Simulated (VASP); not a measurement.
# GW on BeTe: a test of the settings

Aim: test the GW correction to the gap of BeTe. The starting structure is a computed structure from the Materials Project. Cell and atoms stay as given.

Method: GW on LDA orbitals, with plane waves and PAW data sets made for GW, in VASP 6.6.1.

**1. The starting structure**

It takes space group F-43m (No. 216, cubic). The conventional cell has a = 5.663 Å, b = 5.663 Å, c = 5.663 Å, α = 90.00°, β = 90.00°, γ = 90.00°. Nearest to Te lie 4 Be at 2.45 Å. Be has 4 Te at 2.45 Å nearest. Farther neighbours and most contacts between anions are not listed.

As a file:

```xyz
2
Lattice="0.0000 2.8315 2.8315 2.8315 0.0000 2.8315 2.8315 2.8315 0.0000" Properties=species:S:1:pos:R:3 pbc="T T T"
Te    1.4157    1.4157    1.4157
Be    0.0000    0.0000    0.0000
```

**2. G0W0 (response cutoff 100 eV, 4×4×4 mesh)**

It reads the orbitals and their derivatives (WAVECAR and WAVEDER) of a run with the empty bands, which follows a ground-state run; neither is shown.

Contents of INCAR:

```
SYSTEM = BeTe
PREC = Accurate
ENCUT = 300
ISMEAR = 0
SIGMA = 0.01
LREAL = .FALSE.
GGA = CA
NBANDS = 104
ALGO = EVGW0
NELMGW = 1
ENCUTGW = 100
NOMEGA = 40
PRECFOCK = Fast
NBANDSGW = 12
LWAVE = .FALSE.
LCHARG = .FALSE.
```

Contents of POSCAR:

```
BeTe
1.0
    0.0000000000      2.8314587876      2.8314587876
    2.8314587876      0.0000000000      2.8314587876
    2.8314587876      2.8314587876      0.0000000000
Te Be
1 1
Direct
    0.2500000000      0.2500000000      0.2500000000
    0.0000000000      0.0000000000      0.0000000000
```

Contents of KPOINTS:

```
Automatic mesh
0
Gamma
4 4 4
0 0 0
```

The projector-augmented-wave data sets are Te_GW and Be_GW (LDA family, release 64).

On the command line:

```console
> mpirun -np 4 vasp_std
```

The log of the run:

```text
[banner, memory and clock lines left out]
running    4 mpi-ranks, on    1 nodes
 distrk:  each k-point on    4 cores,    1 groups
 distr:  one band on    1 cores,    4 groups

 POSCAR found type information on POSCAR TeBe
 POSCAR found :  2 types and       2 ions
|                                                                             |
|           W    W    AA    RRRRR   N    N  II  N    N   GGGG   !!!           |
|           W    W   A  A   R    R  NN   N  II  NN   N  G    G  !!!           |
|           W    W  A    A  R    R  N N  N  II  N N  N  G       !!!           |
|           W WW W  AAAAAA  RRRRR   N  N N  II  N  N N  G  GGG   !            |
|           WW  WW  A    A  R   R   N   NN  II  N   NN  G    G                |
|           W    W  A    A  R    R  N    N  II  N    N   GGGG   !!!           |
|                                                                             |
|     The default for ENCUTGWSOFT is different in this version of VASP.       |
|     please manually set ENCUTGWSOFT =100 in the INCAR file.                 |
|                                                                             |

 LDA part: xc-table for (Slater(with rela. corr.)+CA(PZ))
 , standard interpolation
 found WAVECAR, reading the header
 POSCAR, INCAR and KPOINTS ok, starting setup
 FFT: planning ... GRIDC
 FFT: planning ... GRID_SOFT
 FFT: planning ... GRID
 reading WAVECAR
 the WAVECAR file was read successfully
 initial charge from wavefunction
 available memory per node:    172.95 GB, setting MAXMEM to    177104

 The Fermi energy was updated, please check that it is located mid-gap
 values below the HOMO (VB) or above the LUMO (CB) will cause erroneous energies
 E-fermi :   5.5070

 calculate exact exchange contribution
 the WAVEDER file was read successfully
energies w=
    0.000    0.000    0.814    0.000    1.623    0.000    2.422    0.000
    3.209    0.000    3.981    0.000    4.736    0.000    5.475    0.000
    6.197    0.000    6.904    0.000    7.599    0.000    8.284    0.000
    8.963    0.000    9.638    0.000   10.314    0.000   10.995    0.000
   11.685    0.000   12.390    0.000   13.115    0.000   13.866    0.000
   14.652    0.000   15.481    0.000   16.363    0.000   17.312    0.000
   18.342    0.000   19.474    0.000   20.732    0.000   22.149    0.000
   23.768    0.000   25.647    0.000   27.868    0.000   30.546    0.000
   33.855    0.000   38.058    0.000   43.588    0.000   51.198    0.000
   62.324    0.000   80.089    0.000  112.821    0.000  192.590    0.000
 responsefunction array rank=     116
 LDA part: xc-table for (Slater(with rela. corr.)+CA(PZ))
 , standard interpolation

 min. memory requirement per mpi rank     77.6 MB, per node    310.2 MB

 allocating  10 responsefunctions rank=   116
 shmem allocating  40 responsefunctions rank=   116
 response function shared by NCSHMEM nodes    1
 Doing           10  frequencies on each core in blocks of           40
NQ=   1    0.0000    0.0000    0.0000,
|.........|.........|.........|.........|.........|.........|.........|.........
 performed         71000 updates of chi_q(r,r)
[... 26 lines left out ...]
|.........|.........|.........|.........|.........|.........|.........|.........
 performed       1087000 updates of chi_q(r,r)
 total number of BLAS operations         95.09 Gflops
 resolving degeneracies of screened two electron integrals

 calculate QP shifts <psi_nk| G(iteration)W_0 |psi_nk>: iteration 1
 entering main loop
```

Elapsed: 44 s, on 4 MPI ranks of AMD EPYC 7R43, shared host; peak memory 0.46 GiB; 2.8 min of CPU time.

The logs omit lines about the potential files and the build; timing stands in the text.

From OUTCAR (step 2):

```text
ion  position               nearest neighbor table
   1  0.250  0.250  0.250-   2 2.45   2 2.45   2 2.45   2 2.45
   2  0.000  0.000  0.000-   1 2.45   1 2.45   1 2.45   1 2.45

  LATTYP: Found a face centered cubic cell.
 ALAT       =     5.6629175752

 Subroutine GETGRP returns: Found 24 space group operations
 (whereof 24 operations were pure point group operations)

The static configuration has the point symmetry T_d .

 Found      8 irreducible k-points:

   k-points           NKPTS =      8   k-points in BZ     NKDIM =     64   number of bands    NBANDS=    104

   dimension x,y,z NGX =    24 NGY =   24 NGZ =   24
   dimension x,y,z NGXF=    48 NGYF=   48 NGZF=   48

   ENCUT  =  300.0 eV  22.05 Ry    4.70 a.u.   5.66  5.66  5.66*2*pi/ulx,y,z

   NELECT =       8.0000    total number of electrons

  energy-cutoff  :      300.00
  volume of cell :       45.40
      direct lattice vectors                 reciprocal lattice vectors
     0.000000000  2.831458788  2.831458788    -0.176587419  0.176587419  0.176587419
     2.831458788  0.000000000  2.831458788     0.176587419 -0.176587419  0.176587419
     2.831458788  2.831458788  0.000000000     0.176587419  0.176587419 -0.176587419

 k-points in reciprocal lattice and weights: Automatic mesh
   0.00000000  0.00000000  0.00000000       0.016
   0.25000000  0.00000000  0.00000000       0.125
   0.50000000  0.00000000  0.00000000       0.062
   0.25000000  0.25000000  0.00000000       0.094
   0.50000000  0.25000000  0.00000000       0.375
  -0.25000000  0.25000000  0.00000000       0.188
   0.50000000  0.50000000  0.00000000       0.047
  -0.25000000  0.50000000  0.25000000       0.094

 E-fermi :   5.5070

 QP shifts <psi_nk| G(iteration)W_0 |psi_nk>: iteration 1
 for sc-GW calculations column KS-energies equals QP-energies in previous step
 and V_xc(KS)=  KS-energies - (<T + V_ion + V_H > + <T+V_H+V_ion>^1  + <V_x>^1)
 k-point   1 :       0.0000    0.0000    0.0000
  band No.  KS-energies  QP-energies   sigma(KS)   V_xc(KS)     V^pw_x(r,r')   Z            occupation Imag(sigma)
      1      -7.6539      -8.1940     -11.7903     -11.0322     -17.5964       0.7125       2.0000       1.2289
      2       4.5605       4.1488     -11.8152     -11.2893     -12.9442       0.7827       2.0000       0.0763
      3       4.5605       4.1488     -11.8152     -11.2893     -12.9442       0.7827       2.0000       0.0763
      4       4.5605       4.1488     -11.8152     -11.2893     -12.9442       0.7827       2.0000       0.0763
      5       8.1570       8.7486      -8.8279      -9.5975      -4.6966       0.7688       0.0000      -0.1074
      6       8.1570       8.7486      -8.8279      -9.5975      -4.6966       0.7688       0.0000      -0.1074
      7       8.1570       8.7486      -8.8279      -9.5975      -4.6966       0.7688       0.0000      -0.1074
      8       8.1570       8.7486      -8.8279      -9.5975      -4.6966       0.7688       0.0000      -0.1074
    ...

 k-point   2 :       0.2500    0.0000    0.0000
  band No.  KS-energies  QP-energies   sigma(KS)   V_xc(KS)     V^pw_x(r,r')   Z            occupation Imag(sigma)
      1      -7.1161      -7.5797     -11.8448     -11.2005     -17.4905       0.7196       2.0000       1.1508
      2       1.2870       0.7251     -11.0508     -10.3015     -13.1027       0.7499       2.0000       0.1317
      3       3.9035       3.4633     -11.5960     -11.0306     -12.8492       0.7786       2.0000       0.0804
      4       3.9035       3.4633     -11.5960     -11.0306     -12.8492       0.7786       2.0000       0.0804
      5       7.7902       8.3355      -8.8048      -9.5134      -4.7461       0.7695       0.0000      -0.1035
      6       9.0154       9.5640      -8.9131      -9.6315      -4.6000       0.7637       0.0000      -0.1207
      7       9.0154       9.5640      -8.9131      -9.6315      -4.6000       0.7637       0.0000      -0.1207
      8      11.4086      12.0294      -9.0816      -9.9148      -4.1211       0.7450       0.0000      -0.1974
    ...

 k-point   3 :       0.5000    0.0000    0.0000
  band No.  KS-energies  QP-energies   sigma(KS)   V_xc(KS)     V^pw_x(r,r')   Z            occupation Imag(sigma)
      1      -6.3594      -6.7205     -12.0574     -11.5585     -17.4181       0.7239       2.0000       1.0168
      2      -0.8807      -1.5626     -10.6908      -9.7437     -13.7349       0.7200       2.0000       0.2462
      3       3.4552       2.9829     -11.5570     -10.9468     -12.9763       0.7740       2.0000       0.0867
      4       3.4552       2.9829     -11.5570     -10.9468     -12.9763       0.7740       2.0000       0.0867
      5       7.5593       8.0650      -8.8591      -9.5143      -4.8602       0.7718       0.0000      -0.1011
      6       9.1285       9.6310      -8.6232      -9.2790      -4.3231       0.7663       0.0000      -0.1220
      7       9.1285       9.6310      -8.6232      -9.2790      -4.3231       0.7663       0.0000      -0.1220
      8      12.1998      12.5739      -7.4502      -7.9476      -2.2816       0.7523       0.0000      -0.2334
    ...

 k-point   4 :       0.2500    0.2500    0.0000
  band No.  KS-energies  QP-energies   sigma(KS)   V_xc(KS)     V^pw_x(r,r')   Z            occupation Imag(sigma)
      1      -6.9333      -7.3735     -11.8649     -11.2572     -17.4509       0.7243       2.0000       1.1197
      2       1.6971       1.1575     -11.3182     -10.6039     -13.2367       0.7554       2.0000       0.1215
      3       2.9170       2.4237     -11.2952     -10.6527     -12.8111       0.7677       2.0000       0.0921
      4       2.9170       2.4237     -11.2952     -10.6527     -12.8111       0.7677       2.0000       0.0921
      5       7.1292       7.5477      -8.4129      -8.9514      -4.5531       0.7773       0.0000      -0.0962
      6       8.8832       9.3324      -8.3364      -8.9170      -4.0750       0.7736       0.0000      -0.1221
      7      10.9287      11.5451      -9.3224     -10.1478      -4.4908       0.7468       0.0000      -0.1763
      8      10.9287      11.5451      -9.3224     -10.1478      -4.4908       0.7468       0.0000      -0.1763
    ...

[... 4 further parts left out ...]
```

G0W0 (response cutoff 100 eV, 4×4×4 mesh): the quasiparticle gap on this mesh is 2.682 eV, +0.789 eV from the LDA gap on the same points, with 104 bands.

**3. G0W0 (response cutoff 160 eV, 4×4×4 mesh)**

It reads the orbitals and their derivatives (WAVECAR and WAVEDER) of a run with the empty bands, which follows a ground-state run; neither is shown.

Edit INCAR of step 2 so:

```diff
@@ -7,6 +7,6 @@
 GGA = CA
-NBANDS = 104
+NBANDS = 212
 ALGO = EVGW0
 NELMGW = 1
-ENCUTGW = 100
+ENCUTGW = 160
 NOMEGA = 40
```

POSCAR is that of step 2.

KPOINTS is that of step 2.

On the command line:

```console
> mpirun -np 4 vasp_std
```

The log of the run:

```text
[banner, memory and clock lines left out]
running    4 mpi-ranks, on    1 nodes
[...]
|                                                                             |
|           W    W    AA    RRRRR   N    N  II  N    N   GGGG   !!!           |
|           W    W   A  A   R    R  NN   N  II  NN   N  G    G  !!!           |
|           W    W  A    A  R    R  N N  N  II  N N  N  G       !!!           |
|           W WW W  AAAAAA  RRRRR   N  N N  II  N  N N  G  GGG   !            |
|           WW  WW  A    A  R   R   N   NN  II  N   NN  G    G                |
|           W    W  A    A  R    R  N    N  II  N    N   GGGG   !!!           |
|                                                                             |
|     The default for ENCUTGWSOFT is different in this version of VASP.       |
|     please manually set ENCUTGWSOFT =160 in the INCAR file.                 |
|                                                                             |

 LDA part: xc-table for (Slater(with rela. corr.)+CA(PZ))
[...]
total number of BLAS operations        223.80 Gflops
NQ=   4    0.2500    0.2500    0.0000,
|.........|.........|.........|.........|.........|.........|.........|.........
[... 15 lines left out ...]
|.........|.........|.........|.........|.........|.........|.........|.........
 performed       2231000 updates of chi_q(r,r)
 total number of BLAS operations        771.57 Gflops
 resolving degeneracies of screened two electron integrals

 calculate QP shifts <psi_nk| G(iteration)W_0 |psi_nk>: iteration 1
 entering main loop
[key lines of the parts left out:]
E-fermi :   5.5070
```

It took 91 s on 4 MPI ranks; peak memory 0.69 GiB.

From OUTCAR (step 3):

```text
 QP shifts <psi_nk| G(iteration)W_0 |psi_nk>: iteration 1
 for sc-GW calculations column KS-energies equals QP-energies in previous step
 and V_xc(KS)=  KS-energies - (<T + V_ion + V_H > + <T+V_H+V_ion>^1  + <V_x>^1)
 k-point   1 :       0.0000    0.0000    0.0000
  band No.  KS-energies  QP-energies   sigma(KS)   V_xc(KS)     V^pw_x(r,r')   Z            occupation Imag(sigma)
      1      -7.6539      -8.3777     -12.0501     -11.0322     -17.5964       0.7111       2.0000       1.1845
      2       4.5605       3.9586     -12.0598     -11.2893     -12.9442       0.7812       2.0000       0.0589
      3       4.5605       3.9586     -12.0598     -11.2893     -12.9442       0.7812       2.0000       0.0589
      4       4.5605       3.9586     -12.0598     -11.2893     -12.9442       0.7812       2.0000       0.0589
      5       8.1570       8.6409      -8.9676      -9.5975      -4.6966       0.7684       0.0000      -0.1117
      6       8.1570       8.6409      -8.9676      -9.5975      -4.6966       0.7684       0.0000      -0.1117
      7       8.1570       8.6409      -8.9676      -9.5975      -4.6966       0.7684       0.0000      -0.1117
      8       8.1570       8.6409      -8.9676      -9.5975      -4.6966       0.7684       0.0000      -0.1117
    ...

[... 1 part as in an earlier step ...]

[... 2 further parts left out ...]
[key lines of the parts left out:]
E-fermi :   5.5070
```

G0W0 (response cutoff 160 eV, 4×4×4 mesh): the quasiparticle gap on this mesh is 2.800 eV, +0.907 eV from the LDA gap on the same points, with 212 bands.

**4. G0W0 (response cutoff 240 eV, 4×4×4 mesh)**

It reads the orbitals and their derivatives (WAVECAR and WAVEDER) of a run with the empty bands, which follows a ground-state run; neither is shown.

Edit INCAR of step 3 so:

```diff
@@ -7,6 +7,6 @@
 GGA = CA
-NBANDS = 212
+NBANDS = 384
 ALGO = EVGW0
 NELMGW = 1
-ENCUTGW = 160
+ENCUTGW = 240
 NOMEGA = 40
```

POSCAR is that of step 3.

KPOINTS is that of step 3.

On the command line:

```console
> mpirun -np 4 vasp_std
```

The log of the run:

```text
[banner, memory and clock lines left out]
running    4 mpi-ranks, on    1 nodes
[...]
|                                                                             |
|           W    W    AA    RRRRR   N    N  II  N    N   GGGG   !!!           |
|           W    W   A  A   R    R  NN   N  II  NN   N  G    G  !!!           |
|           W    W  A    A  R    R  N N  N  II  N N  N  G       !!!           |
|           W WW W  AAAAAA  RRRRR   N  N N  II  N  N N  G  GGG   !            |
|           WW  WW  A    A  R   R   N   NN  II  N   NN  G    G                |
|           W    W  A    A  R    R  N    N  II  N    N   GGGG   !!!           |
|                                                                             |
|     The default for ENCUTGWSOFT is different in this version of VASP.       |
|     please manually set ENCUTGWSOFT =240 in the INCAR file.                 |
|                                                                             |

 LDA part: xc-table for (Slater(with rela. corr.)+CA(PZ))
[...]
total number of BLAS operations       1466.82 Gflops
NQ=   4    0.2500    0.2500    0.0000,
|.........|.........|.........|.........|.........|.........|.........|.........
[... 3 lines left out ...]
|.........|.........|.........|.........|.........|.........|.........|.........
 performed       2501000 updates of chi_q(r,r)
 total number of BLAS operations       2910.08 Gflops
NQ=   6   -0.2500    0.2500    0.0000,
|.........|.........|.........|.........|.........|.........|.........|.........
 performed       3156000 updates of chi_q(r,r)
 total number of BLAS operations       3663.17 Gflops
NQ=   7    0.5000    0.5000    0.0000,
|.........|.........|.........|.........|.........|.........|.........|.........
 performed       3553000 updates of chi_q(r,r)
 total number of BLAS operations       4141.68 Gflops
NQ=   8   -0.2500    0.5000    0.2500,
|.........|.........|.........|.........|.........|.........|.........|.........
 performed       4060000 updates of chi_q(r,r)
 total number of BLAS operations       4728.41 Gflops
 resolving degeneracies of screened two electron integrals

 calculate QP shifts <psi_nk| G(iteration)W_0 |psi_nk>: iteration 1
 entering main loop
[key lines of the parts left out:]
E-fermi :   5.5070
```

Run time: 4.8 min. Hardware: 4 MPI ranks; peak memory 1.1 GiB.

From OUTCAR (step 4):

```text
 QP shifts <psi_nk| G(iteration)W_0 |psi_nk>: iteration 1
 for sc-GW calculations column KS-energies equals QP-energies in previous step
 and V_xc(KS)=  KS-energies - (<T + V_ion + V_H > + <T+V_H+V_ion>^1  + <V_x>^1)
 k-point   1 :       0.0000    0.0000    0.0000
  band No.  KS-energies  QP-energies   sigma(KS)   V_xc(KS)     V^pw_x(r,r')   Z            occupation Imag(sigma)
      1      -7.6539      -8.4907     -12.2027     -11.0322     -17.5964       0.7150       2.0000       1.0938
      2       4.5605       3.8579     -12.1880     -11.2893     -12.9442       0.7817       2.0000      -0.0160
      3       4.5605       3.8579     -12.1880     -11.2893     -12.9442       0.7817       2.0000      -0.0160
      4       4.5605       3.8579     -12.1880     -11.2893     -12.9442       0.7817       2.0000      -0.0160
      5       8.1570       8.5854      -9.0394      -9.5975      -4.6966       0.7676       0.0000      -0.1466
      6       8.1570       8.5854      -9.0394      -9.5975      -4.6966       0.7676       0.0000      -0.1466
      7       8.1570       8.5854      -9.0394      -9.5975      -4.6966       0.7676       0.0000      -0.1466
      8       8.1570       8.5854      -9.0394      -9.5975      -4.6966       0.7676       0.0000      -0.1466
    ...

[... 1 part as in an earlier step ...]

[... 2 further parts left out ...]
[key lines of the parts left out:]
E-fermi :   5.5070
```

G0W0 (response cutoff 240 eV, 4×4×4 mesh): the quasiparticle gap on this mesh is 2.862 eV, +0.969 eV from the LDA gap on the same points, with 384 bands.

**Rerun on a finer frequency grid**

One setting of the run of step 4 needs a second look, although the log doesn't warn of it: the frequency grid. The input set NOMEGA = 40 and nothing else about the grid, which reaches 267 eV with a spacing of 0.65 eV near 10 eV. A coarse grid also brings a wide broadening, because the default CSHIFT goes as OMEGAMAX/NOMEGA, and that shifts the quasiparticle levels.

The rerun takes more frequencies, sets the end of the grid's dense part (OMEGAMAX), and fixes CSHIFT so that grid and broadening can be tested one at a time. After a fresh ground state and empty bands, the GW step runs with these changes:

```diff
-NOMEGA = 40
+NOMEGA = 384
+MAXMEM = 1400
+OMEGAMAX = 30
+CSHIFT = 0.2
```

MAXMEM only caps each rank's memory. Started by `mpirun -np 8 vasp_std`, it gives these band edges in OUTCAR:

```text
 k-point   1 :       0.0000    0.0000    0.0000
  band No.  KS-energies  QP-energies   sigma(KS)   V_xc(KS)     V^pw_x(r,r')   Z            occupation Imag(sigma)
    ...
      4       4.5605       3.8863     -12.1528     -11.2893     -12.9442       0.7807       2.0000       0.0174
    ...
 k-point   7 :       0.5000    0.5000    0.0000
  band No.  KS-energies  QP-energies   sigma(KS)   V_xc(KS)     V^pw_x(r,r')   Z            occupation Imag(sigma)
    ...
      5       6.4535       6.7164      -7.9825      -8.3137      -4.0999       0.7937       0.0000      -0.0610
```

One finer run alone wouldn't show convergence, so it is part of a series:

| run | NOMEGA | OMEGAMAX (eV) | CSHIFT (eV) | spacing near 10 eV (eV) | gap (eV) | wall time |
| --- | --- | --- | --- | --- | --- | --- |
| first run | 40 | default | default | 0.65 | 2.862 | 4.8 min |
| the same again | 40 | default | default | 0.65 | 2.862 | 52 s |
| test | 192 | 30 | 0.4 | 0.30 | 2.841 | 94 s |
| test | 192 | 30 | 0.2 | 0.30 | 2.835 | 91 s |
| rerun | 384 | 30 | 0.2 | 0.15 | 2.830 | 2.6 min |

Doubling the grid from 192 to 384 points moves the gap by 5 meV. Halving the broadening from 0.4 to 0.2 eV moves it by 6 meV. The rerun is thus converged in the frequency integration to about 0.02 eV. The first run was on 4 MPI ranks of AMD EPYC 7R43 (Zen 3), shared host. The new runs used another build of VASP 6.6.1, on 8 MPI ranks of AMD EPYC (Zen 3) in a virtual machine, shared host.

Each of these GW runs was repeated in this way:

| run | first gap (eV) | rerun (eV) | change (eV) | direct gap (eV) | NOMEGA | last doubling (eV) | wall time, on various hosts |
| --- | --- | --- | --- | --- | --- | --- | --- |
| G0W0 on LDA, 104 bands, ENCUTGW 100 eV (step 2) | 2.682 | 2.668 | -0.014 | 4.600 → 4.588 | 40 → 384 | -0.001 | 44 s (4 ranks) → 18 s (8 ranks) |
| G0W0 on LDA, 212 bands, ENCUTGW 160 eV (step 3) | 2.800 | 2.780 | -0.020 | 4.682 → 4.664 | 40 → 384 | -0.001 | 91 s (4 ranks) → 50 s (8 ranks) |
| G0W0 on LDA, 384 bands, ENCUTGW 240 eV (step 4) | 2.862 | 2.830 | -0.031 | 4.728 → 4.699 | 40 → 384 | -0.005 | 4.8 min (4 ranks) → 2.6 min (8 ranks) |

The coarse grids put every gap too high, by 0.01 to 0.03 eV. The reruns' values replace them. Differences between these gaps change by up to 0.018 eV. Any other number above that rests on the quasiparticle levels is still that of the coarse grid. Convergence in the bands, the response cutoff and the k mesh is a separate matter, which this test doesn't settle.

[end of part 1 of 2]

[Lines on the potential files, build, host, timing and source positions are cut from VASP's logs without a mark.]

[Logs are printed without paths, hosts, clocks, repeated set-up lines and the standing remarks that a program may print on its own settings, such as how far it seeks lower states.]

[Hosts, paths, dates, database ids (printed as entryN), source tags and the programs' standing remarks are cut or masked in the printed files.]
